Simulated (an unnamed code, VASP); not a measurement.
# Nb2Al (Nb-Al-Nb stack, (111) layers): VASP beside the unnamed code, part 2 of 2

Aim: how closely do two programs agree when they are given the same cell, functional and k mesh? Of the first pair: The structure shown is the start of the unnamed-code relaxation below; VASP solves that cell, so the two are compared at the walk's first step.

VASP 6.6.1 and the unnamed code.

So far. Step 4 (Comparison): The forces differ by 4.1 meV/Å r.m.s., which is 15.2 % of the r.m.s. force of 0.027 eV/Å (both taken over all components). Where the cell holds vacuum, a pressure given here is an average over it and none of the material. Step 5 (unnamed code: relaxation, LDA): This is the run of step 2 again, met here at its other cell.

### Step 6. VASP: single point, LDA, relaxed cell, pair 2

Level of this step: LDA; plane waves and PAW (Nb_sv, Al) (VASP).

The same cell, functional (in two slightly different forms), mesh and smearing now go to VASP, with its own data sets.

INCAR

```
SYSTEM = Nb2Al
PREC = Accurate
ENCUT = 400
EDIFF = 1E-06
NELM = 120
ISMEAR = 0
SIGMA = 0.1
LREAL = .FALSE.
ALGO = Normal
GGA = CA
NBANDS = 20
LASPH = .TRUE.
LORBIT = 11
LWAVE = .FALSE.
LCHARG = .FALSE.
ISIF = 2
LDIPOL = .TRUE.
IDIPOL = 3
DIPOL = 0.5 0.5 0.236
LVHAR = .TRUE.
GGA_COMPAT = .FALSE.
NELMDL = -8
KPAR = 2
```

POSCAR

```
Nb2Al
1.0
    2.7361942553      0.0000000000      0.0000000000
   -1.3680971276      2.3696137347      0.0000000000
    0.0000000000      0.0000000000     33.1530758754
Nb Al
2 1
Direct
    0.0000000000      0.0000000000      0.1645863622
    0.6666666667      0.3333333333      0.3082668976
    0.3333333333      0.6666666667      0.2364266299
```

KPOINTS

```
Automatic mesh
0
Gamma
12 12 1
0 0 0
```

PAW data sets: Nb_sv and Al (LDA family, release 64).

Launch:

```
> mpirun -np 2 vasp_std
```

Numbers of over 12 decimals in the logs are rounded to 6 here.

The program printed:

```text
[... set-up lines as in an earlier step ...]
 entering main loop
       N       E                     dE             d eps       ncg     rms          rms(c)
DAV:   1     0.209376337519E+03    0.20938E+03   -0.13781E+04  1048   0.950E+02
DAV:   2    -0.196149257231E+01   -0.21134E+03   -0.20701E+03  1096   0.369E+02
DAV:   3    -0.239247020499E+02   -0.21963E+02   -0.21357E+02  1288   0.810E+01
DAV:   4    -0.259671746390E+02   -0.20425E+01   -0.19928E+01  1172   0.263E+01
[...]
DAV:  24    -0.243657138909E+02   -0.54041E-05   -0.30858E-07   548   0.388E-03    0.778E-04
DAV:  25    -0.243657156816E+02   -0.17907E-05   -0.86293E-08   520   0.281E-03    0.554E-04
DAV:  26    -0.243657158282E+02   -0.14662E-06   -0.30706E-08   504   0.167E-03
   1 F= -.24365716E+02 E0= -.24355676E+02  d E =-.200792E-01
```

From OUTCAR (step 6):

```text
  Total       -0.1552656     -0.1552656     -0.1513254     -0.0000000      0.0000000      0.0000000
  in kB       -1.1572774     -1.1572774     -1.1279092     -0.0000000      0.0000000      0.0000000
  external PRESSURE =      -1.1474880 kB  Pullay stress =       0.0000000 kB

 POSITION                                       TOTAL-FORCE (eV/Angst)
 -----------------------------------------------------------------------------------
      0.00000      0.00000      5.45654         0.000000     -0.000000     -0.009654
      1.36810      0.78987     10.22000        -0.000000      0.000000      0.009654
     -0.00000      1.57974      7.83827         0.000000      0.000000      0.000000
 -----------------------------------------------------------------------------------
    total drift:                               -0.000000      0.000000      0.000220

  FREE ENERGIE OF THE ION-ELECTRON SYSTEM (eV)
  ---------------------------------------------------
  free  energy   TOTEN  =       -24.3657158282 eV

  energy  without entropy=      -24.3456366447  energy(sigma->0) =      -24.35567624

[... 1 part as in an earlier step ...]

[... 2 further parts left out ...]
[key lines of the parts left out:]
E-fermi :  -1.8874
```

The run ends at a pressure of -0.11 GPa, with forces up to 0.0097 eV/Å.

### Step 7. Differences

The largest component of a force difference here is 9 meV/Å. Where the cell holds vacuum, a pressure given here is an average over it and none of the material.

### Step 8. VASP: zone-centre phonons, LDA

Second derivatives magnify differences that forces hide, and they need a tight electronic threshold.

Edit INCAR of step 6 so:

```diff
@@ -2,7 +2,7 @@
 PREC = Accurate
-ENCUT = 400
-EDIFF = 1E-06
+ENCUT = 500
+EDIFF = 1E-08
 NELM = 120
-ISMEAR = 0
-SIGMA = 0.1
+ISMEAR = 1
+SIGMA = 0.2
 LREAL = .FALSE.
@@ -20,2 +20,3 @@
 LVHAR = .TRUE.
+IBRION = 8
 GGA_COMPAT = .FALSE.
```

POSCAR

```
Nb2Al
1.0
    2.7357215805      0.0000000000      0.0000000000
   -1.3678607902      2.3692043864      0.0000000000
    0.0000000000      0.0000000000     33.1530758754
Nb Al
2 1
Direct
    0.0000000000      0.0000000000      0.1645891042
    0.6666666667      0.3333333333      0.3082641556
    0.3333333333      0.6666666667      0.2364266299
```

KPOINTS

```
Automatic mesh
0
Gamma
6 6 1
0 0 0
```

Launch:

```
> mpirun -np 2 vasp_std
```

The program printed:

```text
[... set-up lines as in an earlier step ...]
 entering main loop
       N       E                     dE             d eps       ncg     rms          rms(c)
DAV:   1     0.239500855849E+03    0.23950E+03   -0.14935E+04   368   0.113E+03
DAV:   2    -0.813868872711E+00   -0.24031E+03   -0.23459E+03   404   0.428E+02
DAV:   3    -0.240702954387E+02   -0.23256E+02   -0.22429E+02   476   0.929E+01
DAV:   4    -0.262254724306E+02   -0.21552E+01   -0.21259E+01   456   0.306E+01
[...]
DAV:  29    -0.245140266143E+02   -0.67482E-07   -0.27681E-10   208   0.160E-04    0.372E-05
DAV:  30    -0.245140266293E+02   -0.15076E-07    0.79716E-11   200   0.133E-04    0.114E-05
DAV:  31    -0.245140266340E+02   -0.46653E-08    0.17912E-10   196   0.849E-05
   1 F= -.24514027E+02 E0= -.24506539E+02  d E =-.224621E-01
 Linear response reoptimize wavefunctions to high precision
DAV:   1    -0.245140266370E+02   -0.30363E-08    0.22479E-10   200   0.732E-05
DAV:   2    -0.245140266369E+02    0.14188E-09    0.23959E-10   196   0.523E-05
[...]
RMM:   9    -0.290520348187E-02   -0.70940E-07   -0.84353E-09  1398   0.273E-04    0.199E-05
RMM:  10    -0.290522207489E-02   -0.18593E-07   -0.51046E-09  1393   0.161E-04    0.900E-06
RMM:  11    -0.290522491926E-02   -0.28444E-08   -0.42823E-09  1395   0.118E-04    0.429E-06
 first order change of Fermi-energy  -0.20009E-02
 force on displaced ion       3 direction 1 :  -1.661   0.000   0.000
 Linear response progress:
  Degree of freedom:   4/  4
       N       E                     dE             d eps       ncg     rms          rms(c)
RMM:   1    -0.739864319197E-01   -0.73986E-01   -0.27017E-01   692   0.266E+00
RMM:   2    -0.503038237642E-01    0.23683E-01   -0.42976E-02   392   0.133E+00    0.798E-01
RMM:   3    -0.336649461755E+01   -0.33162E+01   -0.83871E-01   629   0.279E+00    0.902E+00
RMM:   4    -0.287623179297E-01    0.33377E+01   -0.40945E-01   480   0.238E+00    0.235E-01
[...]
RMM:  39    -0.215732220184E-01    0.11391E-07   -0.54954E-08   448   0.129E-04    0.253E-06
RMM:  40    -0.215732274437E-01   -0.54253E-08   -0.10633E-07   441   0.129E-04    0.192E-06
RMM:  41    -0.215732194537E-01    0.79900E-08   -0.23876E-08   442   0.129E-04    0.248E-06
 first order change of Fermi-energy   0.52119E-01
 force on displaced ion       3 direction 3 :   0.000   0.000   7.242
 Linear response finished
```

From OUTCAR (step 8):

```text
  Total       -0.3936804     -0.3936804      0.1340724     -0.0000000      0.0000000      0.0000000
  in kB       -2.9353244     -2.9353244      0.9996584     -0.0000000      0.0000000      0.0000000
  external PRESSURE =      -1.6236634 kB  Pullay stress =       0.0000000 kB

 POSITION                                       TOTAL-FORCE (eV/Angst)
 -----------------------------------------------------------------------------------
      0.00000      0.00000      5.45664         0.000000      0.000000     -0.036068
      1.36786      0.78973     10.21990        -0.000000     -0.000000      0.036068
     -0.00000      1.57947      7.83827        -0.000000      0.000000     -0.000000
 -----------------------------------------------------------------------------------
    total drift:                               -0.000000      0.000000      0.000043

[... 2 further parts left out ...]
```

Energies printed during the response cycles are not total energies of the cell.

### Step 9. The unnamed code: zone-centre phonons, LDA

The same cell, functional (in two slightly different forms), mesh and smearing now go to the unnamed code, which takes its cutoff from its data sets.

The cell is taken from a series of runs on this material, whose earlier steps may have relaxed, scaled, displaced or heated it; both programs get it as it stands.

input.yaml

```yaml
crystal:
  lattice:
    - [2.7357215805, 0.0, 0.0]
    - [-1.3678607902, 2.3692043864, 0.0]
    - [0.0, 0.0, 33.1530758754]
  atoms:
    - { symbol: Nb, position: [0.0, 0.0, 0.1645891042] }
    - { symbol: Al, position: [0.3333333333, 0.6666666667, 0.2364266299] }
    - { symbol: Nb, position: [0.6666666667, 0.3333333333, 0.3082641556] }
  periodic: [true, true, false]
kpoints:
  mp_grid: { grid: [6, 6, 1] }
hamiltonian:
  xc: lda
  pseudopotentials: { kind: paw, paw: { folder: soft_1 }, xc_functional: pbe }
scf:
  occupations: { method: methfessel_paxton, width: 0.2 }
output:
  eigenvalues: true
phonons:
  method: dfpt
  qmesh: [2, 2, 1]
  temperatures: { t_max: 1000, t_step: 50 }
  qpath:
    path:
      - [0.0, 0.0, 0.0]
      - [0.5, 0.0, 0.0]
      - [0.33333333, 0.33333333, 0.0]
      - [0.0, 0.0, 0.0]
    npoints: 10
```

Launch:

```
> dft run input.yaml --threads 4 --pin off --max-ram 12288MiB --backend cpu --events-out ev --progress --plain --runs-dir out
```

The program printed:

```text
[...]
largest difference from the sums on the solved wave vectors: F 1.93e-1 eV, S 2.86e-4 and C_V 9.33e-5 eV/K
  zero-point energy: 0.094162 eV/cell   skipped modes (ω ≤ 0): 19, of them read as no rigid motion or as one in doubt: 16 (1.627e-1 modes/cell left out, lowest -43.16 cm⁻¹)   left out of the sums: 1.86e-2 of the cell's modes: C_V's classical limit lies that fraction below 3 k_B per atom; for a crystal, a wire or a layer, F and S can be off by more, and a phonons.interpolated_qmesh denser along its periods is the remedy for the sampling
[key lines of the parts left out:]
SCF converged after 16 iterations
Free energy (F): -9395.927972 eV
Fermi energy:    -5.744683 eV
```

The job ended after 35 s (4 threads of Arm Neoverse V1, shared host; peak memory 0.65 GiB).

### Step 10. Side by side

What differs besides the data sets and the points named for the pairs above, as far as they apply: VASP's run holds the zone centre alone; the cutoff is 420 eV in the unnamed code and 500 eV in VASP. Total energies have different zeros and are not compared.

Compared:

```
                              quantity  unnamed   VASP  difference
frequency 1 of the sorted lists (cm⁻¹)   -43.2  -477.4      +434.2
```

That frequency is where the two lists differ most. Here are all the zone-centre modes by rising frequency (cm⁻¹; imaginary ones negative). Three are rigid translations and should lie at zero:

```
program                                                         modes
 unnamed      -43.2, -43.2, 0.0, 0.0, 0.0, 132.7, 138.2, 138.2, 307.3
   VASP  -477.4, -41.6, -41.6, -0.5, -0.5, 134.2, 138.6, 138.6, 603.1
```

Not compared: the zone-centre modes one by one (VASP has an acoustic mode far from zero). Where the cell holds vacuum, a pressure given here is an average over it and none of the material.

### Step 11. Outcome

| Quantity | Value |
| --- | --- |
| r.m.s. force difference (single point, LDA, start cell, pair 1) | 4.1 meV/Å |
| r.m.s. force difference (single point, LDA, relaxed cell, pair 2) | 4.5 meV/Å |
| difference in frequency 1 of the sorted lists (zone-centre phonons, LDA) | 434 cm⁻¹ |

In words: The r.m.s. force difference is 4.5 meV/Å (single point, LDA, relaxed cell, pair 2), within the 12 meV/Å picked in this series as the mark of a large difference. What causes the difference of the zone-centre phonons, LDA pair stays open here. 1 further pair of this series is not shown here. How closely two codes agree says nothing of how well the functional describes the real material.

### Going back: the dipole correction in a response run

The input of VASP's phonon run in step 8 combines linear response (IBRION = 8) with the dipole correction (LDIPOL). VASP doesn't warn of that, but in this version the combination can spoil the modes that move atoms along the normal. The modes show it: a free slab can be moved in any direction at no cost, so three of them must be zero, yet only two lie within 10 cm⁻¹ of zero.

The rerun leaves the dipole correction out. Changes to INCAR:

```diff
-LDIPOL = .TRUE.
-IDIPOL = 3
-DIPOL = 0.5 0.5 0.236
-LVHAR = .TRUE.
```

Before and after:

| run | LDIPOL |
| --- | --- |
| first run | on |
| rerun | off |
| finite displacements | on |

The modes in cm⁻¹, with imaginary ones negative and each column sorted, so that a row need not be the same vibration throughout:

| no. | first run | rerun | finite displacements | unnamed code, unchanged |
| --- | --- | --- | --- | --- |
| 1 | -477.4 | -42.7 | -42.9 | -43.2 |
| 2 | -41.6 | -42.7 | -42.9 | -43.2 |
| 3 | -41.6 | -0.1 | -0.1 | 0.0 |
| 4 | -0.5 | -0.1 | -0.1 | 0.0 |
| 5 | -0.5 | -0.1 | 0.0 | 0.0 |
| 6 | 134.2 | 133.0 | 132.9 | 132.7 |
| 7 | 138.6 | 138.5 | 138.4 | 138.2 |
| 8 | 138.6 | 138.5 | 138.4 | 138.2 |
| 9 | 603.1 | 308.9 | 308.3 | 307.3 |

Finite displacements (IBRION = 6) are an independent check, and do work with the dipole correction. Row by row, the rerun and that check differ by at most 0.7 cm⁻¹. Differences are taken before rounding. The first run was on 2 MPI ranks of Intel Xeon Platinum 8488C (Sapphire Rapids), shared host. The new runs used another build of VASP 6.6.1, on 2 MPI ranks of AMD EPYC (Zen 3) in a virtual machine, shared host.

Row by row, the first run and the rerun differ most at no. 1 (-477.4 against -42.7 cm⁻¹), no. 3 (-41.6 against -0.1 cm⁻¹) and no. 9 (603.1 against 308.9 cm⁻¹). Row by row, the rerun and the unnamed code differ by at most 1.7 cm⁻¹. These values supersede the first ones. Other numbers and conclusions above still rest on the first settings, and may be off too.

[Lines on the potential files, build, host, timing and source positions are cut from VASP's logs without a mark.]

[Logs are printed without paths, hosts, clocks, repeated set-up lines and the standing remarks that a program may print on its own settings, such as how far it seeks lower states.]

[Hosts, paths, dates, database ids (printed as entryN), source tags and the programs' standing remarks are cut or masked in the printed files.]

[VASP runs that did not converge can be left out without a line of their own.]
